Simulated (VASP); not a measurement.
MgO:

```xyz
2
Lattice="2.0588 2.0588 0.0000 -2.0588 2.0588 0.0000 0.0000 2.0588 2.0921" Properties=species:S:1:pos:R:3 pbc="T T T"
Mg    0.0000    0.0000    0.0000
O     0.0000    2.0588    0.0000
```

This cell differs from its parent crystal: in-plane strain -0.01, then relaxed in part.

Base run:

| Property | Result |
| --- | --- |
| Program | VASP 6.6.1 |
| Functional | LDA |
| Potentials or basis | VASP PAW LDA potentials, release 64 (Mg_sv, O) |
| Cutoff | 600 eV |
| k mesh | 10 × 10 × 10 |
| Occupations | gaussian, width 0.01 eV |
| Spin | no spin polarisation |

Its results: band gap on the k mesh 5.18 eV, direct; pressure 3.0 GPa.

Q: The run is repeated on the same cell with these changes: potentials or basis from VASP PAW LDA potentials, release 64 (Mg_sv, O) to VASP PAW LDA potentials, release 64 (Mg, O); cutoff from 600 eV to 520 eV; further incar settings from ALGO = Normal; EDIFF = 1e-06; NBANDS = 15 to ALGO = Normal; EDIFF = 1e-07; NBANDS = 11; valence electrons from 16 to 8. What comes out?

A: Band gap on the k mesh 5.16 eV, direct; pressure 0.9 GPa.

Caveats: the cutoff is under 1.25 times the usual one of these potentials, so pressure, stress and relaxed cells hold a basis-set (Pulay) error (some runs).


A closer look at the VASP input:

A setting needs another look in one of the VASP runs behind these results (MgO, LDA, 10×10×10 mesh, Mg_sv). ENCUT = 600 eV leaves little margin over the default cutoff (ENMAX) of the Mg_sv potential. An incomplete basis shows most in the stress, where it acts as a false pressure (Pulay stress), and so also in a relaxed cell. The usual choice for stresses is about 1.3 times the largest ENMAX.

The run was repeated with this line in the INCAR, all else as before:

```
ENCUT = 650
```

|  | first run | second run |
| --- | --- | --- |
| pressure (GPa) | 3.04 | 2.65 |
| gap on the k mesh (eV) | 5.18 | 5.18 |

With the change the pressure falls by 0.39 GPa. As far as this setting goes, the second run's values are the better ones. The other settings and the input cell are as before, and weren't tested.

Both runs used VASP 6.6.1, the later one in a build with local bug fixes that don't change this comparison. The second took 12 s on one core of an Intel Xeon 6975P-C, on a shared host.

Launch command of the runs: `mpirun -np 1 vasp_std > vasp.out`
